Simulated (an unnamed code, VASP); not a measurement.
**Cross-check of SnS2 between VASP and the unnamed code**

Aim: how closely do two programs agree when they are given the same cell, functional and k mesh? The cell is taken from a series of runs on this material, whose earlier steps may have relaxed, scaled, displaced or heated it; both programs get it as it stands.

Method: plane waves, with VASP 6.6.1 beside it; PBE, in the unnamed code.

## (1) The structure

The cell holds 3 atoms: 1 Sn and 2 S. Cell: a = 3.795 Å, b = 3.795 Å, c = 30.000 Å, α = 90.0°, β = 90.0°, γ = 120.0°. Vacuum lies along c.

Coordinates:

```xyz
3
Lattice="3.7954 0.0000 0.0000 -1.8977 3.2869 0.0000 0.0000 0.0000 30.0000" Properties=species:S:1:pos:R:3
Sn    0.0000    2.1913   10.0000
S     1.8977    1.0956   11.6047
S     1.8977    1.0956    8.3953
```

## (2) VASP: zone-centre phonons, PBE

Second derivatives magnify differences that forces hide, and they need a tight electronic threshold.

Lines of VASP's logs that name or quote its potential files are left out.

INCAR

```
SYSTEM = SnS2
PREC = Accurate
ENCUT = 500
EDIFF = 1E-08
NELM = 120
ISMEAR = 0
SIGMA = 0.01
LREAL = .FALSE.
ALGO = Normal
GGA = PE
NBANDS = 19
LORBIT = 11
LWAVE = .FALSE.
LCHARG = .FALSE.
ISIF = 2
LDIPOL = .TRUE.
IDIPOL = 3
DIPOL = 0.5 0.5 0.333
LVHAR = .TRUE.
IBRION = 8
LASPH = .TRUE.
GGA_COMPAT = .FALSE.
EFERMI = MIDGAP
NELMDL = -8
KPAR = 2
```

POSCAR

```
SnS2
1.0
    3.7954177182      0.0000000000      0.0000000000
   -1.8977088591      3.2869281619      0.0000000000
    0.0000000000      0.0000000000     30.0000000000
Sn S
1 2
Direct
    0.3333333333      0.6666666667      0.3333333333
    0.6666666666      0.3333333334      0.3868224280
    0.6666666666      0.3333333334      0.2798442386
```

KPOINTS

```
Automatic mesh
0
Gamma
9 9 1
0 0 0
```

The projector-augmented-wave data sets are Sn_d and S (PBE family, release 64).

On the command line:

```bash
$ mpirun -np 2 vasp_std
```

Numbers of over 12 decimals in the logs are rounded to 6 here.

What it wrote:

```text
[banner, memory and clock lines left out]
running    2 mpi-ranks, on    1 nodes
 distrk:  each k-point on    1 cores,    2 groups
 distr:  one band on    1 cores,    1 groups

 POSCAR found type information on POSCAR SnS
 POSCAR found :  2 types and       3 ions
 LDA part: xc-table for (Slater+PW92), standard interpolation
 POSCAR, INCAR and KPOINTS ok, starting setup
 FFT: planning ... GRIDC
 FFT: planning ... GRID_SOFT
 FFT: planning ... GRID
 WAVECAR not read
 entering main loop
       N       E                     dE             d eps       ncg     rms          rms(c)
DAV:   1     0.178083620087E+03    0.17808E+03   -0.10365E+04   552   0.993E+02
DAV:   2     0.104341390769E+02   -0.16765E+03   -0.16493E+03   645   0.221E+02
DAV:   3    -0.121871503958E+02   -0.22621E+02   -0.22511E+02   583   0.901E+01
DAV:   4    -0.128411801487E+02   -0.65403E+00   -0.65297E+00   620   0.189E+01
DAV:   5    -0.128559544469E+02   -0.14774E-01   -0.14772E-01   667   0.292E+00
DAV:   6    -0.128564591345E+02   -0.50469E-03   -0.50469E-03   662   0.429E-01
DAV:   7    -0.128564644522E+02   -0.53178E-05   -0.53178E-05   700   0.448E-02
DAV:   8    -0.128564646390E+02   -0.18679E-06   -0.18670E-06   643   0.738E-03    0.687E+00
DAV:   9    -0.122017655652E+02    0.65470E+00   -0.16945E+00   699   0.115E+01    0.518E+00
DAV:  10    -0.121837505872E+02    0.18015E-01   -0.33174E-01   530   0.312E+00    0.130E+00
DAV:  11    -0.121804695386E+02    0.32810E-02   -0.35692E-02   559   0.162E+00    0.558E-01
DAV:  12    -0.121808693739E+02   -0.39984E-03   -0.37292E-03   545   0.428E-01    0.152E-01
DAV:  13    -0.121809855021E+02   -0.11613E-03   -0.39211E-04   700   0.152E-01    0.994E-02
DAV:  14    -0.121812513779E+02   -0.26588E-03   -0.16344E-04   498   0.754E-02    0.221E-02
[...]
DAV:  22    -0.121815582135E+02   -0.21602E-05   -0.71249E-08   517   0.958E-04    0.688E-04
DAV:  23    -0.121815593015E+02   -0.10879E-05   -0.49061E-08   486   0.716E-04    0.546E-04
DAV:  24    -0.121815595156E+02   -0.21418E-06   -0.10504E-08   495   0.350E-04    0.414E-05
DAV:  25    -0.121815595694E+02   -0.53779E-07   -0.17231E-09   487   0.174E-04    0.107E-04
DAV:  26    -0.121815596529E+02   -0.83440E-07   -0.69025E-10   429   0.112E-04    0.458E-05
DAV:  27    -0.121815596802E+02   -0.27288E-07    0.14354E-10   415   0.775E-05    0.229E-05
DAV:  28    -0.121815597046E+02   -0.24412E-07    0.19691E-10   339   0.488E-05    0.261E-05
DAV:  29    -0.121815597094E+02   -0.48144E-08    0.30521E-10   322   0.277E-05
   1 F= -.12181560E+02 E0= -.12181560E+02  d E =0.000000E+00
 Linear response reoptimize wavefunctions to high precision
DAV:   1    -0.121815597138E+02   -0.44597E-08    0.30398E-10   401   0.184E-05
DAV:   2    -0.121815597138E+02    0.43656E-10    0.32796E-10   306   0.819E-06
 Linear response DOF=           4
 Linear response progress:
  Degree of freedom:   1/  4
       N       E                     dE             d eps       ncg     rms          rms(c)
RMM:   1    -0.207898100053E+00   -0.20790E+00    0.73068E-01  1822   0.136E+01
RMM:   2    -0.213020632019E+00   -0.51225E-02   -0.15464E-02  2757   0.956E-01    0.907E-02
RMM:   3    -0.212815351669E+00    0.20528E-03   -0.15143E-03  2992   0.262E-01    0.500E-02
RMM:   4    -0.212428610192E+00    0.38674E-03   -0.14517E-04  3065   0.922E-02    0.221E-02
RMM:   5    -0.212268660794E+00    0.15995E-03   -0.26556E-05  3032   0.373E-02    0.627E-03
RMM:   6    -0.212261390585E+00    0.72702E-05   -0.42524E-06  3330   0.152E-02    0.219E-03
RMM:   7    -0.212270540919E+00   -0.91503E-05   -0.79301E-07  3355   0.611E-03    0.351E-04
RMM:   8    -0.212273370110E+00   -0.28292E-05    0.14956E-07  3474   0.258E-03    0.106E-04
RMM:   9    -0.212274448247E+00   -0.10781E-05    0.23679E-07  3392   0.114E-03    0.428E-05
RMM:  10    -0.212274566461E+00   -0.11821E-06    0.13591E-07  3514   0.536E-04    0.264E-05
RMM:  11    -0.212274703520E+00   -0.13706E-06    0.95915E-08  3432   0.250E-04    0.148E-05
RMM:  12    -0.212274797799E+00   -0.94279E-07    0.53428E-08  3456   0.127E-04    0.405E-06
RMM:  13    -0.212274766586E+00    0.31213E-07    0.40466E-08  3465   0.623E-05    0.297E-06
RMM:  14    -0.212274771975E+00   -0.53886E-08    0.13672E-08  3369   0.324E-05    0.118E-06
 first order change of Fermi-energy  -0.23744E-04
 force on displaced ion       1 direction 1 :  -3.650  -0.000   0.000
 Linear response progress:
  Degree of freedom:   2/  4
       N       E                     dE             d eps       ncg     rms          rms(c)
RMM:   1    -0.255988209519E+00   -0.25599E+00    0.12749E+00   625   0.145E+01
RMM:   2    -0.260635855777E+00   -0.46476E-02   -0.35878E-02   897   0.130E+00    0.555E-01
RMM:   3    -0.241573405702E+00    0.19062E-01   -0.57906E-02   936   0.843E-01    0.498E-01
RMM:   4    -0.230004272652E+00    0.11569E-01   -0.73353E-03   913   0.389E-01    0.139E-01
RMM:   5    -0.228535773923E+00    0.14685E-02   -0.25240E-03   907   0.215E-01    0.105E-01
RMM:   6    -0.228524886810E+00    0.10887E-04   -0.27027E-04   958   0.672E-02    0.767E-02
RMM:   7    -0.228049541335E+00    0.47535E-03   -0.40568E-04   874   0.916E-02    0.390E-02
RMM:   8    -0.228036140654E+00    0.13401E-04   -0.41360E-05   941   0.338E-02    0.692E-03
RMM:   9    -0.228084196229E+00   -0.48056E-04   -0.13783E-05   901   0.151E-02    0.227E-03
RMM:  10    -0.228105030145E+00   -0.20834E-04   -0.79865E-06   968   0.617E-03    0.192E-03
RMM:  11    -0.228135562123E+00   -0.30532E-04   -0.32456E-06   843   0.497E-03    0.116E-03
RMM:  12    -0.228144721303E+00   -0.91592E-05   -0.25480E-06   912   0.359E-03    0.594E-04
RMM:  13    -0.228148396773E+00   -0.36755E-05   -0.89549E-07   935   0.223E-03    0.737E-04
RMM:  14    -0.228147388407E+00    0.10084E-05   -0.18465E-07   948   0.977E-04    0.421E-04
RMM:  15    -0.228146525807E+00    0.86260E-06   -0.27238E-07   989   0.615E-04    0.153E-04
RMM:  16    -0.228145018489E+00    0.15073E-05   -0.15753E-07   950   0.398E-04    0.113E-04
RMM:  17    -0.228143114845E+00    0.19036E-05    0.18713E-08   939   0.250E-04    0.323E-05
RMM:  18    -0.228142486005E+00    0.62884E-06   -0.22249E-08   968   0.114E-04    0.376E-05
RMM:  19    -0.228141917970E+00    0.56804E-06   -0.98605E-09   923   0.754E-05    0.151E-05
RMM:  20    -0.228141852164E+00    0.65806E-07    0.40161E-08   913   0.296E-05    0.110E-05
RMM:  21    -0.228141792985E+00    0.59178E-07    0.94977E-09   881   0.282E-05    0.267E-06
RMM:  22    -0.228141798642E+00   -0.56570E-08    0.38858E-09   949   0.949E-06    0.355E-06
 first order change of Fermi-energy   0.12052E+00
 force on displaced ion       1 direction 3 :  -0.000   0.000  -7.372
 Linear response progress:
  Degree of freedom:   3/  4
       N       E                     dE             d eps       ncg     rms          rms(c)
RMM:   1    -0.101623986040E+00   -0.10162E+00    0.10883E-02  3600   0.173E+00
RMM:   2    -0.100999070787E+00    0.62492E-03   -0.31428E-03  2753   0.341E-01    0.123E-01
RMM:   3    -0.101341651367E+00   -0.34258E-03   -0.29544E-04  3014   0.107E-01    0.586E-02
RMM:   4    -0.101739334960E+00   -0.39768E-03   -0.92250E-05  3029   0.529E-02    0.127E-02
RMM:   5    -0.101778789231E+00   -0.39454E-04   -0.57540E-06  3220   0.161E-02    0.526E-03
RMM:   6    -0.101771128773E+00    0.76605E-05   -0.68493E-07  3189   0.455E-03    0.246E-03
RMM:   7    -0.101788419471E+00   -0.17291E-04   -0.79738E-07  3057   0.227E-03    0.382E-04
RMM:   8    -0.101787575319E+00    0.84415E-06    0.24726E-07  3422   0.638E-04    0.148E-04
RMM:   9    -0.101786878715E+00    0.69660E-06    0.80133E-09  3183   0.219E-04    0.556E-05
RMM:  10    -0.101787179208E+00   -0.30049E-06   -0.60095E-08  3373   0.920E-05    0.218E-05
RMM:  11    -0.101787466346E+00   -0.28714E-06    0.86996E-09  3225   0.421E-05    0.185E-05
RMM:  12    -0.101787440996E+00    0.25351E-07    0.32621E-07  3413   0.210E-05    0.368E-06
RMM:  13    -0.101787436257E+00    0.47389E-08   -0.46586E-08  3394   0.599E-06    0.102E-06
 first order change of Fermi-energy  -0.21629E-04
 force on displaced ion       2 direction 1 :   0.433   0.001  -0.001
 Linear response progress:
  Degree of freedom:   4/  4
       N       E                     dE             d eps       ncg     rms          rms(c)
RMM:   1    -0.158940243900E+00   -0.15894E+00   -0.10531E-01  1088   0.198E+00
RMM:   2    -0.132037227414E+00    0.26903E-01   -0.12358E-02   933   0.582E-01    0.246E-01
RMM:   3    -0.130484405702E+00    0.15528E-02   -0.68215E-03   847   0.282E-01    0.178E-01
RMM:   4    -0.129403397533E+00    0.10810E-02   -0.96102E-04   853   0.135E-01    0.558E-02
RMM:   5    -0.129496522003E+00   -0.93124E-04   -0.11020E-04   934   0.512E-02    0.258E-02
RMM:   6    -0.129631697498E+00   -0.13518E-03   -0.14467E-05   935   0.175E-02    0.114E-02
RMM:   7    -0.129740582548E+00   -0.10889E-03   -0.67027E-06   892   0.102E-02    0.305E-03
RMM:   8    -0.129793880977E+00   -0.53298E-04   -0.16543E-06   871   0.449E-03    0.107E-03
RMM:   9    -0.129832616321E+00   -0.38735E-04   -0.13004E-06   887   0.263E-03    0.736E-04
RMM:  10    -0.129862661079E+00   -0.30045E-04   -0.30388E-07   906   0.241E-03    0.317E-04
RMM:  11    -0.129867918846E+00   -0.52578E-05   -0.17635E-06   945   0.105E-03    0.176E-04
RMM:  12    -0.129871289391E+00   -0.33705E-05    0.97955E-07   928   0.893E-04    0.949E-05
RMM:  13    -0.129870653242E+00    0.63615E-06   -0.35715E-06   953   0.446E-04    0.581E-05
RMM:  14    -0.129869758323E+00    0.89492E-06    0.15221E-06   921   0.322E-04    0.386E-05
RMM:  15    -0.129868679407E+00    0.10789E-05   -0.17328E-07   932   0.127E-04    0.148E-05
RMM:  16    -0.129867993193E+00    0.68621E-06   -0.64243E-08   901   0.904E-05    0.883E-06
RMM:  17    -0.129867587980E+00    0.40521E-06    0.25691E-08   893   0.551E-05    0.485E-06
RMM:  18    -0.129867461670E+00    0.12631E-06   -0.49807E-08   880   0.355E-05    0.257E-06
RMM:  19    -0.129867461279E+00    0.39090E-09    0.41213E-08   898   0.177E-05    0.191E-06
 first order change of Fermi-energy   0.22463E+00
 force on displaced ion       2 direction 3 :   0.000  -0.000 -11.405
 Linear response finished
```

OUTCAR, selected parts (step 2):

```text
ion  position               nearest neighbor table
   1  0.333  0.667  0.333-   3 2.72   2 2.72   3 2.72   2 2.72   3 2.72   2 2.72
   2  0.667  0.333  0.387-   1 2.72   1 2.72   1 2.72
   3  0.667  0.333  0.280-   1 2.72   1 2.72   1 2.72

  LATTYP: Found a hexagonal cell.
 ALAT       =     3.7954177182
 C/A-ratio  =     7.9042683118

 Subroutine GETGRP returns: Found 12 space group operations
 (whereof  6 operations were pure point group operations)

The static configuration has the point symmetry C_3v.
 The point group associated with its full space group is D_3h.

 Found     12 irreducible k-points:

   k-points           NKPTS =     12   k-points in BZ     NKDIM =     12   number of bands    NBANDS=     19

   dimension x,y,z NGX =    28 NGY =   28 NGZ =  224
   dimension x,y,z NGXF=    56 NGYF=   56 NGZF=  448

   ENCUT  =  500.0 eV  36.75 Ry    6.06 a.u.   6.92  6.92 54.70*2*pi/ulx,y,z

   NELECT =      26.0000    total number of electrons

 k-points in reciprocal lattice and weights: Automatic mesh
   0.00000000  0.00000000  0.00000000       0.012
   0.11111111 -0.00000000  0.00000000       0.074
   0.22222222 -0.00000000  0.00000000       0.074
   0.33333333  0.00000000  0.00000000       0.074
   0.44444444 -0.00000000  0.00000000       0.074
   0.11111111  0.11111111  0.00000000       0.074
   0.22222222  0.11111111  0.00000000       0.148
   0.33333333  0.11111111  0.00000000       0.148
   0.44444444  0.11111111  0.00000000       0.074
   0.22222222  0.22222222  0.00000000       0.074
   0.33333333  0.22222222  0.00000000       0.148
   0.33333333  0.33333333  0.00000000       0.025

 dipolmoment           0.000000      0.000000      0.000000 electrons x Angstroem

 average (electrostatic) potential at core
       1-111.4802       2 -95.1119       3 -95.1119

  Total       -3.4363642     -3.4363642     -0.0483490      0.0000000      0.0000000     -0.0000000
  in kB      -14.7108821    -14.7108821     -0.2069795      0.0000000      0.0000000     -0.0000000
  external PRESSURE =      -9.8762479 kB  Pullay stress =       0.0000000 kB

  energy-cutoff  :      500.00
  volume of cell :      374.26
      direct lattice vectors                 reciprocal lattice vectors
     3.795417718  0.000000000  0.000000000     0.263475610  0.152117715  0.000000000
    -1.897708859  3.286928162  0.000000000     0.000000000  0.304235429  0.000000000
     0.000000000  0.000000000 30.000000000     0.000000000  0.000000000  0.033333333

 POSITION                                       TOTAL-FORCE (eV/Angst)
 -----------------------------------------------------------------------------------
     -0.00000      2.19129     10.00000        -0.000000     -0.000000      0.000000
      1.89771      1.09564     11.60467         0.000000      0.000000     -0.007005
      1.89771      1.09564      8.39533        -0.000000      0.000000      0.007005
 -----------------------------------------------------------------------------------
    total drift:                                0.000001     -0.000000      0.000050

 Eigenvectors and eigenvalues of the dynamical matrix
 ----------------------------------------------------

   1 f  =   10.123022 THz    63.604826 2PiTHz  337.667681 cm-1    41.865438 meV
             X         Y         Z           dx          dy          dz
     -0.000000  2.191285 10.000000    -0.000000    0.000000    0.000000
      1.897709  1.095643 11.604673     0.000000    0.000000   -0.707107
      1.897709  1.095643  8.395327     0.000000    0.000000    0.707107

   2 f  =    9.454150 THz    59.402174 2PiTHz  315.356485 cm-1    39.099203 meV
             X         Y         Z           dx          dy          dz
     -0.000000  2.191285 10.000000    -0.000000   -0.000000    0.441915
      1.897709  1.095643 11.604673     0.000000   -0.000000   -0.634315
      1.897709  1.095643  8.395327    -0.000000    0.000000   -0.634315

   3 f  =    4.628230 THz    29.080029 2PiTHz  154.381147 cm-1    19.140814 meV
             X         Y         Z           dx          dy          dz
     -0.000000  2.191285 10.000000     0.592319   -0.000000   -0.000000
      1.897709  1.095643 11.604673    -0.569718   -0.000000    0.000000
      1.897709  1.095643  8.395327    -0.569718   -0.000000    0.000000

   4 f  =    4.628230 THz    29.080029 2PiTHz  154.381147 cm-1    19.140814 meV
             X         Y         Z           dx          dy          dz
     -0.000000  2.191285 10.000000    -0.000000    0.592319    0.000000
      1.897709  1.095643 11.604673     0.000000   -0.569718   -0.000000
      1.897709  1.095643  8.395327     0.000000   -0.569718    0.000000

   5 f/i=    0.000443 THz     0.002784 2PiTHz    0.014779 cm-1     0.001832 meV
             X         Y         Z           dx          dy          dz
     -0.000000  2.191285 10.000000     0.101349    0.799303   -0.000000
      1.897709  1.095643 11.604673     0.052685    0.415506    0.000000
      1.897709  1.095643  8.395327     0.052685    0.415506    0.000000

   6 f/i=    0.000443 THz     0.002784 2PiTHz    0.014779 cm-1     0.001832 meV
             X         Y         Z           dx          dy          dz
     -0.000000  2.191285 10.000000    -0.799303    0.101349   -0.000000
      1.897709  1.095643 11.604673    -0.415506    0.052685    0.000000
      1.897709  1.095643  8.395327    -0.415506    0.052685    0.000000

   7 f/i=    1.682364 THz    10.570607 2PiTHz   56.117632 cm-1     6.957696 meV
             X         Y         Z           dx          dy          dz
     -0.000000  2.191285 10.000000    -0.000000   -0.000000    0.897057
      1.897709  1.095643 11.604673     0.000000   -0.000000    0.312481
      1.897709  1.095643  8.395327    -0.000000    0.000000    0.312481

   8 f/i=    4.528499 THz    28.453401 2PiTHz  151.054482 cm-1    18.728360 meV
             X         Y         Z           dx          dy          dz
     -0.000000  2.191285 10.000000    -0.000000    0.000000    0.000000
      1.897709  1.095643 11.604673    -0.000001    0.707107   -0.000000
      1.897709  1.095643  8.395327     0.000001   -0.707107    0.000000

   9 f/i=    4.528499 THz    28.453401 2PiTHz  151.054482 cm-1    18.728360 meV
             X         Y         Z           dx          dy          dz
     -0.000000  2.191285 10.000000    -0.000000   -0.000000    0.000000
      1.897709  1.095643 11.604673    -0.707107   -0.000001   -0.000000
      1.897709  1.095643  8.395327     0.707107    0.000001    0.000000

 ELASTIC MODULI CONTR FROM IONIC RELAXATION (kBar)
 Direction    XX          YY          ZZ          XY          YZ          ZX
 --------------------------------------------------------------------------------
 XX          -4.4634     -0.6710    -29.1034      0.0000      0.0000      0.0000
 YY          -0.6710     -4.4634    -29.1034     -0.0000     -0.0000     -0.0000
 ZZ         -29.1034    -29.1034   -329.9399     -0.0000     -0.0000      0.0000
 XY           0.0000     -0.0000     -0.0000     -1.8962      0.0000      0.0000
 YZ           0.0000     -0.0000     -0.0000      0.0000      0.0000     -0.0000
 ZX           0.0000     -0.0000      0.0000      0.0000     -0.0000     -0.0000
 --------------------------------------------------------------------------------

 vacuum level on the upper side and lower side of the slab         2.123         2.123
```

The gap is read on the k-mesh alone, so it is an upper bound where the band edges lie off the mesh. Energies printed during the response cycles are not total energies of the cell.

## Correction: the dipole correction in a response run

The input of VASP's phonon run in step 2 combines linear response (IBRION = 8) with the dipole correction (LDIPOL). VASP doesn't warn of that, but in this version the combination can spoil the modes that move atoms along the normal. The modes show it: a free slab can be moved in any direction at no cost, so three of them must be zero, yet only two lie within 10 cm⁻¹ of zero.

The rerun leaves the dipole correction out. Changes to INCAR:

```diff
-LDIPOL = .TRUE.
-IDIPOL = 3
-DIPOL = 0.5 0.5 0.333
-LVHAR = .TRUE.
-KPAR = 2
+KPAR = 4
```

KPAR shares the k points among the ranks. The runs side by side:

| run | LDIPOL |
| --- | --- |
| first run | on |
| rerun | off |
| finite displacements | on |

The modes in cm⁻¹, with imaginary ones negative and each column sorted, so that a row need not be the same vibration throughout:

| no. | first run | rerun | finite displacements |
| --- | --- | --- | --- |
| 1 | -151.1 | -151.1 | -151.3 |
| 2 | -151.1 | -151.1 | -151.3 |
| 3 | -56.1 | -0.3 | -0.2 |
| 4 | 0.0 | 0.0 | -0.1 |
| 5 | 0.0 | 0.0 | -0.1 |
| 6 | 154.4 | 154.4 | 154.4 |
| 7 | 154.4 | 154.4 | 154.4 |
| 8 | 315.4 | 296.2 | 297.0 |
| 9 | 337.7 | 337.5 | 337.6 |

Finite displacements (IBRION = 6) are an independent check, and do work with the dipole correction. Row by row, the rerun and that check differ by at most 0.8 cm⁻¹. The first run was on 2 MPI ranks of Intel Xeon 6975P-C (Granite Rapids), shared host. The new runs used another build of VASP 6.6.1, on 4 MPI ranks of AMD EPYC (Zen 3) in a virtual machine, shared host.

Row by row, the first run and the rerun differ most at no. 3 (-56.1 against -0.3 cm⁻¹) and no. 8 (315.4 against 296.2 cm⁻¹). The new values replace the first ones. The other numbers above are still those of the first settings.

(Continued in part 2 of 2.)

[Lines on the potential files, build, host, timing and source positions are cut from VASP's logs without a mark.]

[Logs are printed without paths, hosts, clocks, repeated set-up lines and the standing remarks that a program may print on its own settings, such as how far it seeks lower states.]

[Hosts, paths, dates, database ids (printed as entryN), source tags and the programs' standing remarks are cut or masked in the printed files.]

[VASP runs that did not converge can be left out without a line of their own.]
